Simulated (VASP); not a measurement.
# A VASP study of YbOs (PBE): structure first, properties next, part 4 of 4

Wanted: the relaxed cell of YbOs and its properties. The cell is invented: it takes the structure of COD entry 1523885, YbPd (space group 221 there), with some of its atoms replaced by other elements, volume scaled by an estimate. It may not be a known or stable phase. Left out of this account: 2 further runs (phonons: its modes failed a check; elastic: elastic constants of a metal on too coarse a mesh).

VASP 6.6.1; PBE, spin-polarised from a ferromagnetic start; plane waves and PAW (Os, Yb); invented cell.

So far. Step 4 (Single point with fields (PBE)): In this run the pressure is -1.03 GPa, with stress components up to 1.03 GPa and forces up to 0.000 eV/Å, so either the cell is not fully relaxed at these settings or the loop stopped before the stress settled. Step 5 (Band structure (PBE)): At the settings of the relaxation, from a rebuilt basis or a loop that stopped before the stress settled, the cell is under a tension of 1.0 GPa. The relaxed cell has a = 3.350 Å (conventional setting).

## 6. Density of states (PBE)

Here the states are counted by energy and projected on the atoms. The mesh is finer than in the run before.

The input, INCAR:

```
SYSTEM = YbOs
PREC = Accurate
ENCUT = 450
EDIFF = 1E-06
NELM = 100
ISMEAR = -5
SIGMA = 0.2
LREAL = .FALSE.
ALGO = Normal
GGA = PE
ISPIN = 2
MAGMOM = 1 1
LMAXMIX = 6
LORBIT = 11
LWAVE = .FALSE.
LCHARG = .FALSE.
NEDOS = 2001
```

The input, POSCAR:

```
YbOs
1.0
    3.3504446278      0.0000000000      0.0000000000
    0.0000000000      3.3504446278      0.0000000000
    0.0000000000      0.0000000000      3.3504446278
Os Yb
1 1
Direct
    0.0000000000      0.0000000000      0.0000000000
    0.5000000000      0.5000000000      0.5000000000
```

The input, KPOINTS:

```
Automatic mesh
0
Gamma
10 10 10
0 0 0
```

Potentials, in the order of the species: Os and Yb (PBE family, release 64).

Run with:

```console
> mpirun -np 1 vasp_std
```

The log of the run:

```text
[... set-up lines as in an earlier step ...]
 entering main loop
       N       E                     dE             d eps       ncg     rms          rms(c)
DAV:   1     0.169073439498E+03    0.16907E+03   -0.10950E+04  6448   0.881E+03
DAV:   2     0.126249939180E+02   -0.15645E+03   -0.14705E+03  6119   0.769E+02
DAV:   3    -0.108186922682E+02   -0.23444E+02   -0.21749E+02  6717   0.156E+02
DAV:   4    -0.150947442272E+02   -0.42761E+01   -0.42198E+01  9022   0.518E+01
DAV:   5    -0.154132281244E+02   -0.31848E+00   -0.31313E+00  8063   0.155E+01    0.575E+01
DAV:   6    -0.216233641648E+02   -0.62101E+01   -0.79500E+01  5145   0.560E+02    0.194E+02
DAV:   7    -0.207061863597E+02    0.91718E+00   -0.32891E+00  7496   0.232E+01    0.183E+02
DAV:   8    -0.177797340233E+02    0.29265E+01   -0.14617E+00  6246   0.397E+01    0.124E+02
DAV:   9    -0.197789501408E+02   -0.19992E+01   -0.38082E+01  6269   0.236E+02    0.518E+01
DAV:  10    -0.141379832618E+02    0.56410E+01   -0.12195E+01  8090   0.125E+02    0.446E+01
DAV:  11    -0.149978181092E+02   -0.85983E+00   -0.23727E+00  9114   0.507E+01    0.464E+01
DAV:  12    -0.144480048048E+02    0.54981E+00   -0.49288E-01  7660   0.404E+01    0.442E+01
DAV:  13    -0.137120638697E+02    0.73594E+00   -0.54894E+00  5963   0.148E+02    0.367E+01
DAV:  14    -0.140906210638E+02   -0.37856E+00   -0.31946E-01  7919   0.403E+01    0.344E+01
DAV:  15    -0.141830663705E+02   -0.92445E-01   -0.17159E-01  7716   0.387E+01    0.320E+01
DAV:  16    -0.142391296428E+02   -0.56063E-01   -0.58173E-02  8404   0.797E+00    0.280E+01
DAV:  17    -0.144164240539E+02   -0.17729E+00   -0.74808E-02  7135   0.246E+01    0.156E+01
DAV:  18    -0.145390854918E+02   -0.12266E+00   -0.48838E-02  8558   0.128E+01    0.862E+00
DAV:  19    -0.144117368157E+02    0.12735E+00   -0.24606E-02  7506   0.156E+01    0.639E+00
DAV:  20    -0.141832357953E+02    0.22850E+00   -0.14051E-01  6181   0.440E+01    0.652E+00
DAV:  21    -0.141625462538E+02    0.20690E-01   -0.33456E-02  8230   0.953E+00    0.704E+00
DAV:  22    -0.141563693004E+02    0.61770E-02   -0.58438E-03  8908   0.175E+00    0.647E+00
DAV:  23    -0.141542692687E+02    0.21000E-02   -0.87950E-04  9039   0.611E-01    0.636E+00
DAV:  24    -0.141556763095E+02   -0.14070E-02   -0.15120E-04  8437   0.408E-01    0.647E+00
DAV:  25    -0.141481657299E+02    0.75106E-02   -0.19431E-03  7076   0.281E+00    0.556E+00
DAV:  26    -0.141083340447E+02    0.39832E-01   -0.46876E-02  6910   0.176E+01    0.208E+00
DAV:  27    -0.141061323117E+02    0.22017E-02   -0.15449E-02  9003   0.637E+00    0.128E+00
DAV:  28    -0.141062285277E+02   -0.96216E-04   -0.19358E-03  7508   0.831E-01    0.106E+00
DAV:  29    -0.141062420878E+02   -0.13560E-04   -0.28575E-04  8662   0.620E-01    0.438E-01
DAV:  30    -0.141068992073E+02   -0.65712E-03   -0.82827E-04  6542   0.212E+00    0.101E+00
DAV:  31    -0.141063245895E+02    0.57462E-03   -0.47969E-04  6365   0.164E+00    0.698E-01
DAV:  32    -0.141061939389E+02    0.13065E-03   -0.11140E-04  7538   0.605E-01    0.356E-01
DAV:  33    -0.141061406935E+02    0.53245E-04   -0.12465E-04  6304   0.816E-01    0.177E-01
DAV:  34    -0.141061427063E+02   -0.20128E-05   -0.15537E-05  6843   0.178E-01    0.186E-01
DAV:  35    -0.141061536202E+02   -0.10914E-04   -0.11733E-05  5933   0.202E-01    0.205E-01
DAV:  36    -0.141061790269E+02   -0.25407E-04   -0.24554E-05  5663   0.309E-01    0.123E-01
DAV:  37    -0.141061935128E+02   -0.14486E-04   -0.10354E-05  5914   0.160E-01    0.641E-02
DAV:  38    -0.141062275907E+02   -0.34078E-04   -0.23711E-05  5837   0.330E-01    0.219E-02
DAV:  39    -0.141062385850E+02   -0.10994E-04   -0.48061E-06  5269   0.936E-02    0.171E-02
DAV:  40    -0.141062386275E+02   -0.42426E-07   -0.19223E-06  3984   0.230E-02
   1 F= -.14106239E+02 E0= -.14106239E+02  d E =0.000000E+00  mag=     0.0017
 -----------------------------------------------------------------------------
|                                                                             |
|           W    W    AA    RRRRR   N    N  II  N    N   GGGG   !!!           |
|           W    W   A  A   R    R  NN   N  II  NN   N  G    G  !!!           |
|           W    W  A    A  R    R  N N  N  II  N N  N  G       !!!           |
|           W WW W  AAAAAA  RRRRR   N  N N  II  N  N N  G  GGG   !            |
|           WW  WW  A    A  R   R   N   NN  II  N   NN  G    G                |
|           W    W  A    A  R    R  N    N  II  N    N   GGGG   !!!           |
|                                                                             |
|     Tetrahedron method does not include variations of the Fermi             |
|     occupations, so forces and stress will be inaccurate. We suggest        |
|     using a different smearing scheme ISMEAR = 1 or 2 for metals in         |
|     relaxations.                                                            |
|                                                                             |
 -----------------------------------------------------------------------------
```

It took 60 s on 1 MPI rank of Intel Xeon 6975P-C (Granite Rapids), shared host; peak memory 0.21 GiB.

OUTCAR, selected parts (step 6):

```text
   k-points           NKPTS =     56   k-points in BZ     NKDIM =     56   number of bands    NBANDS=     21

   NELECT =      32.0000    total number of electrons

 E-fermi :   4.2937

 spin component 1
 k-point     1 :       0.0000    0.0000    0.0000
  band No.  band energies     occupation
    ...
     13       3.7681      1.00000
     14       3.7681      1.00000
     15       3.9389      1.00000
     16       3.9389      1.00000
     17       3.9389      1.12524
     18       8.9583      0.00000
     19       8.9583      0.00000
     20      13.2436      0.00000
     21      13.2436      0.00000

 k-point     2 :       0.1000    0.0000    0.0000
  band No.  band energies     occupation
    ...
     13       3.7454      1.00000
     14       3.7561      1.00000
     15       4.0366      1.00000
     16       4.0366      1.00000
     17       4.0993      1.00745
     18       8.6979      0.00000
     19       8.9958      0.00000
     20      11.7058      0.00000
     21      11.7058      0.00000

  Total        0.1448595      0.1448595      0.1448595      0.0000000      0.0000000      0.0000000
  in kB        6.1709255      6.1709255      6.1709255      0.0000000      0.0000000      0.0000000
  external PRESSURE =       6.1709255 kB  Pullay stress =       0.0000000 kB

  FREE ENERGIE OF THE ION-ELECTRON SYSTEM (eV)
  ---------------------------------------------------
  free  energy   TOTEN  =       -14.1062386275 eV

  energy  without entropy=      -14.1062386275  energy(sigma->0) =      -14.10623863

 magnetization (x)
# of ion       s       p       d       f       tot
--------------------------------------------------
    1        0.000   0.000   0.001   0.000   0.001
    2       -0.000  -0.000  -0.000   0.001   0.001
--------------------------------------------------
tot          0.000  -0.000   0.001   0.001   0.002

[... 7 parts as in an earlier step ...]

[... 15 further parts left out ...]
```

Flat bands give spikes narrower than the energy grid here, so the curve is not tabled. With tetrahedra the forces and stress of a metal are not exact derivatives of the energy.

Numbers from this step:

```
SCF cycles                                        : 40
irreducible k-points                              : 56
free energy (TOTEN)                               : -14.11 eV
Fermi energy                                      : 4.294 eV
pressure                                          : 0.6171 GPa
moment of the cell, from the last line of the log : 0 μB
DOS at the Fermi level                            : 4.489 states/eV/cell
```

The finer mesh and the other smearing move the Fermi level by -0.05 eV from the 7×7×7 run, one measure of the sampling error in the zero of the bands above.

## 7. Core levels (PBE)

ICORELEVEL = 1 prints the core eigenvalues in the potential of the ground state.

INCAR, as its differences from that of step 6:

```diff
@@ -5,3 +5,3 @@
 NELM = 100
-ISMEAR = -5
+ISMEAR = 1
 SIGMA = 0.2
@@ -16,2 +16,2 @@
 LCHARG = .FALSE.
-NEDOS = 2001
+ICORELEVEL = 1
```

POSCAR is that of step 6.

The input, KPOINTS:

```
Automatic mesh
0
Gamma
7 7 7
0 0 0
```

Run with:

```console
> mpirun -np 1 vasp_std
```

The log of the run:

```text
[... set-up lines as in an earlier step ...]
 entering main loop
       N       E                     dE             d eps       ncg     rms          rms(c)
[... 41 cycles as in an earlier step ...]
   1 F= -.14083448E+02 E0= -.14091467E+02  d E =0.240575E-01  mag=    -0.0003
```

Wall time 26 s (1 MPI rank); peak memory 0.17 GiB.

OUTCAR, selected parts (step 7):

```text
   NELECT =      32.0000    total number of electrons

 the core state eigenenergies are
   1-  1s -73836.4291  2s -12848.9156  2p -11184.0252  3s  -2982.2632  3p  -2493.6456
       3d  -1948.7288  4s   -621.1371  4p   -460.9223  4d   -262.2498  4f    -41.5045
       5s    -80.8572  5p    -40.2225
   2-  1s -61215.2264  2s -10365.3814  2p  -9132.6787  3s  -2332.2704  3p  -1960.8747
       3d  -1509.3960  4s   -453.9796  4p   -332.0078  4d   -171.6318

 E-fermi :   4.3447

[... 26 parts as in an earlier step ...]

[... 2 further parts left out ...]
```

These are scalar-relativistic Kohn-Sham levels of the ground state, with no core hole, so they are not binding energies.

This step gave:

```
SCF cycles           : 41
irreducible k-points : 20
free energy (TOTEN)  : -14.08 eV
Fermi energy         : 4.345 eV
pressure             : -1.035 GPa
```

Kohn-Sham core levels. Core levels, by row:

| atom | shell | level below the Fermi level (eV) |
| --- | --- | --- |
| Os1 | 1s | 73841 |
| Os1 | 2s | 12853 |
| Os1 | 2p | 11188 |
| Os1 | 3s | 2987 |
| Os1 | 3p | 2498 |
| Os1 | 3d | 1953 |
| Os1 | 4s | 625.5 |
| Os1 | 4p | 465.3 |
| Os1 | 4d | 266.6 |
| Os1 | 4f | 45.85 |
| Os1 | 5s | 85.2 |
| Os1 | 5p | 44.57 |
| Yb2 | 1s | 61220 |
| Yb2 | 2s | 10370 |
| Yb2 | 2p | 9137 |
| Yb2 | 3s | 2337 |
| Yb2 | 3p | 1965 |
| Yb2 | 3d | 1514 |
| Yb2 | 4s | 458.3 |
| Yb2 | 4p | 336.4 |
| Yb2 | 4d | 176 |

At the settings of the relaxation, from a rebuilt basis or a loop that stopped before the stress settled, the cell is under a tension of 1.0 GPa.

## 8. Ionic relaxation at fixed cell (PBE), changed input

This run is made with a changed input; what comes of it follows.

INCAR, as its differences from that of step 7:

```diff
@@ -4,3 +4,3 @@
 EDIFF = 1E-06
-NELM = 100
+NELM = 90
 ISMEAR = 1
@@ -16,2 +16,6 @@
 LCHARG = .FALSE.
-ICORELEVEL = 1
+IBRION = 2
+NSW = 30
+ISIF = 2
+EDIFFG = -0.01
+ICHARG = 12
```

POSCAR is that of step 7.

KPOINTS is that of step 7.

Run with:

```console
> mpirun -np 1 vasp_std
```

The log of the run:

```text
[banner, memory and clock lines left out]
running    1 mpi-ranks, on    1 nodes
[...]
LDA part: xc-table for (Slater+PW92), standard interpolation
 Spin polarized Harris functional dynamics is a good joke ...
|                                                                             |
|     EEEEEEE  RRRRRR   RRRRRR   OOOOOOO  RRRRRR      ###     ###     ###     |
|     E        R     R  R     R  O     O  R     R     ###     ###     ###     |
|     E        R     R  R     R  O     O  R     R     ###     ###     ###     |
|     EEEEE    RRRRRR   RRRRRR   O     O  RRRRRR       #       #       #      |
|     E        R   R    R   R    O     O  R   R                               |
|     E        R    R   R    R   O     O  R    R      ###     ###     ###     |
|     EEEEEEE  R     R  R     R  OOOOOOO  R     R     ###     ###     ###     |
|                                                                             |
|     Spin polarized Harris functional dynamics is a good joke ...            |
|                                                                             |
|       ---->  I REFUSE TO CONTINUE WITH THIS SICK JOB ... BYE!!! <----       |
|                                                                             |

1
```

It took 0.6 s on 1 MPI rank.

VASP stopped before it finished a first electronic cycle.

VASP's message: “Spin polarized Harris functional dynamics is a good joke ...”. No number of this run is used.

Settings moved from the usual: NELM = 90, NSW = 30 and ICHARG = 12.

## 9. Results

| Item | Value |
| --- | --- |
| relaxed volume | 18.81 Å³/atom |
| relaxed conventional cell a, b, c | 3.350, 3.350, 3.350 Å |
| space group after relaxing, within 0.02 Å | Pm-3m (No. 221) |
| moment of the cell (10×10×10 mesh) | 0 μB |
| band gap | none, a metal |
| DOS at the Fermi level | 4.49 states/eV/cell |
| shallowest level of the frozen cores | Os1 5p, 44.6 eV deep |

With PBE, YbOs relaxes to 18.81 Å³/atom in space group Pm-3m, comes out as a metal and loses the moments it was started with. Band structure (PBE): Of the bands kept, 3 cross the Fermi level on this path. Spin-orbit coupling is left out, and with elements this heavy it would split and shift bands near the Fermi level. The k-sampling is coarse for a metal, so the Fermi level, moments, pressures and the shape of the cell carry errors. No search among competing phases was made. All values are for a static lattice at zero temperature.

## Correction: the electronic cycle stopped too early and LASPH was left off

The electronic cycle of the run of YbOs at PBE ended like this:

```text
DAV:  39    -0.140834449409E+02   -0.18007E-04   -0.33876E-05  2467   0.414E-01    0.991E-02
DAV:  40    -0.140834473609E+02   -0.24200E-05   -0.11566E-05  2141   0.191E-01    0.721E-02
DAV:  41    -0.140834482120E+02   -0.85114E-06   -0.38172E-06  1428   0.136E-01
```

It met EDIFF = 1e-06 eV while the density's residual, rms(c) in the last column, was still 0.0072. EDIFF only tests the change in energy from one step to the next, and that can pause while the density is still moving.

The input of the same run doesn't set LASPH, which is off by default. Inside the PAW spheres, exchange and correlation then miss part of what the density's non-spherical shape contributes. That usually matters most for d and f shells, such as those of Os and Yb, and VASP doesn't warn of it.

The rerun has a tighter EDIFF and turns LASPH on. Its thresholds are tighter too, and the first input is also run with tightened thresholds, to tell their effect from the setting's. Changes to INCAR:

```diff
-EDIFF = 1E-06
+EDIFF = 1E-09
-NELM = 100
+NELM = 300
+KPAR = 2
+LASPH = .TRUE.
```

KPAR shares the k points among the ranks. The runs side by side:

| run | EDIFF (eV) | last rms(c) | LASPH | pressure (GPa) | wall time |
| --- | --- | --- | --- | --- | --- |
| first run | 1e-06 | 7.2e-03 | off | -1.03 | 26 s |
| tighter thresholds | 1e-08 | 6.1e-05 | off | 0.25 | 56 s |
| test | 1e-08 | 3.0e-04 | on | 0.33 | 1.8 min |
| rerun | 1e-09 | 5.9e-05 | on | 0.28 | 1.8 min |

The last two rows agree within 0.06 GPa, so these results are converged in these settings to about that. The first run was on 1 MPI rank of Intel Xeon 6975P-C (Granite Rapids), shared host. The new runs used another build of VASP 6.6.1, on 2 MPI ranks of AMD EPYC (Zen 4) in a virtual machine, shared host.

Other runs of this study shared this setting, and were rerun too:

| run | quantity | first | rerun | wall time, on various hosts |
| --- | --- | --- | --- | --- |
| PBE run, with tighter thresholds too in the rerun | pressure (GPa) | -1.03 | 0.25 | 28 s (1 rank) → 72 s (2 ranks) |
| PBE band run, with tighter thresholds too in the rerun | pressure (GPa) | -1.03 | 0.26 | 63 s (1 rank) → 1.7 min (2 ranks) |

The pressure goes from -1.03 to 0.28 GPa. The second row already has most of that change, so it comes mainly from how the first run was converged. These values supersede the first ones. Other numbers and conclusions above still rest on the first settings, and may be off too.

[Lines on the potential files, build, host, timing and source positions are cut from VASP's logs without a mark.]

[Logs are printed without paths, hosts, clocks, repeated set-up lines and the standing remarks that a program may print on its own settings, such as how far it seeks lower states.]

[Hosts, paths, dates, database ids (printed as entryN), source tags and the programs' standing remarks are cut or masked in the printed files.]

[In band tables of VASP the shares of atoms and orbitals are scaled to a sum of 1 inside the atoms' spheres.]
